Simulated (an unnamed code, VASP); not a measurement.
# ZrC at 8 levels of theory: results, times and hardware

The system is a crystal of composition ZrC. A run at the G₀W₀+BSE@PBE level (2 atoms, 6×6×6 k mesh) finished in 6.1 min in VASP, with 1 MPI rank on an Intel Xeon Platinum 8559C (Emerald Rapids).

Cell: 2 atoms, space group F-43m, edges of 3.600 Å, angles of 60°, 16.49 Å³ per atom. Single points, run with VASP 6.6.1. Settings: no spin polarisation.

| Method | Basis | k mesh | Gap (eV) | Lowest direct exciton (eV) | Pressure (GPa) | Wall time | Hardware | Notes |
| --- | --- | --- | --- | --- | --- | --- | --- | --- |
| PBE | PAW (C, Zr_sv), 600 eV | 5×5×5 | 0.78 | – | 0.6 | 9.5 s | 1 MPI rank, AMD EPYC 7R13 (Zen 3) | also fields on a grid |
| r²SCAN | PAW (C, Zr_sv), 520 eV | 5×5×5 | 1.02 | – | 0.3 | 29 s | 1 MPI rank, Intel Xeon Platinum 8259CL (Cascade Lake) | also fields on a grid |
| HF | PAW (C, Zr_sv), 520 eV | 5×5×5 | 7.32 | – | 8.1 | 27 min | 1 MPI rank, Intel Xeon Platinum 8375C (Ice Lake) |  |
| B3LYP | PAW (C, Zr_sv), 520 eV | 5×5×5 | 1.95 | – | 2.9 | 14 min | 1 MPI rank, Intel Xeon Platinum 8259CL (Cascade Lake) |  |
| HSE06 | PAW (C, Zr_sv), 520 eV | 5×5×5 | 1.47 | – | −1.3 | 16 min | 1 MPI rank, Intel Xeon Platinum 8259CL (Cascade Lake) |  |
| PBE0 | PAW (C, Zr_sv), 520 eV | 5×5×5 | 2.18 | – | −1.3 | 10 min | 1 MPI rank, Intel Xeon Platinum 8259CL (Cascade Lake) | also fields on a grid |
| evGW@PBEsol | PAW (C_GW, Zr_sv_GW), 500 eV | 5×5×5 | 1.12 | – | – | 5.8 min | 1 MPI rank, AMD EPYC 9R45 (Zen 5) | 51 bands; screening to 100 eV; 4 iterations; PRECFOCK = Fast |
| G₀W₀+BSE@PBE | PAW (C_GW, Zr_sv_GW), 450 eV | 6×6×6 | 0.47 | 0.30 | – | 6.1 min | 1 MPI rank, Intel Xeon Platinum 8559C (Emerald Rapids) | 65 bands; screening to 120 eV; BSE over 4 filled and 4 empty bands; PRECFOCK = Fast in GW |

No ratio to PBE is drawn for the higher levels, since the runs differ in hardware and settings. The 1.12 eV of evGW@PBEsol is a quasiparticle gap; its starting point has 0.73 eV. The exciton of G₀W₀+BSE@PBE is to be compared with that run's direct quasiparticle gap of 0.47 eV. The times of r²SCAN, HF, B3LYP, HSE06 and PBE0 include a first step with PBE, which took 6.4 s, 9.5 s, 10 s, 9.6 s and 6.9 s. Of the 6.1 min for G₀W₀+BSE@PBE, the GW step itself took 3.9 min and the BSE step took 1.8 min.

The starting cell is the same as above. Relaxations of cell and atoms, run with the unnamed code. Settings: plane waves to 420 eV with PAW; a 5×5×5 k mesh; no spin polarisation.

| Method | Relaxed volume (Å³/atom) | Gap (eV) | Hardware |
| --- | --- | --- | --- |
| HF | 17.31 | 7.23 | 2 threads, Arm Neoverse V1 |
| PBE0 | 16.35 | 2.13 | 1 × NVIDIA H100 + 2 threads, AMD EPYC 7R13 (Zen 3) |

Each step of the G₀W₀+BSE@PBE run was launched with `mpirun -np 1 vasp_std > vasp.out`.

Each time is the wall time of a single run on a host shared with other jobs, which makes it rough. Gaps are read on the k mesh, which can miss the band edges. Results belong to these settings; their convergence is not shown here.

Checking the settings:

The output of one of the VASP runs behind these results (ZrC, GW on PBEsol, 5×5×5 mesh) holds a warning:

```
Automatic setting of frequency mesh for GW failed. Frequency mesh
properly not suitable for determining QP energies. Consider
increasing number of kpoints.
```

The frequency grid, with NOMEGA = 64 and OMEGAMAX left to VASP, is too coarse for a Kohn–Sham gap of 0.73 eV. By default VASP stretches the grid to reach the deepest valence level, and Zr_sv_GW holds deep semicore states, so few points are left for the transitions near the gap. The warning speaks of k-points, but it appears when OMEGAMAX/NOMEGA is more than about half the Kohn–Sham gap, and a denser frequency grid ends it on the same k mesh.

So the calculation was run again with these lines in the INCAR, all else as before:

```
NOMEGA = 96
OMEGAMAX = 30
```

The warning no longer appears. A third run, with NOMEGA = 192, tests whether that is enough.

|  | first run | second run | third run |
| --- | --- | --- | --- |
| quasiparticle gap (eV) | 1.12 | 1.04 | 1.00 |
| least direct quasiparticle gap (eV) | 1.19 | 1.11 | 1.07 |

The gap is not yet settled: the two finer grids differ by 0.04 eV. VASP's default broadening (CSHIFT) shrinks with the grid's spacing, so finer grids also sharpen the poles, and the three values, 1.00 to 1.12 eV, show the uncertainty from this source. The k mesh, the bands and the response cutoff are unchanged, so this says nothing about their convergence.

All runs used VASP 6.6.1, the later ones in a build with local bug fixes that don't change this comparison. The second took 290 s on one core of an Intel Xeon 6975P-C, on a shared host.

One of the unnamed-code runs was started with `dft run input.yaml --threads 2 --pin off --max-ram 5632MiB --backend cpu --events-out ev --progress --plain --runs-dir out`.
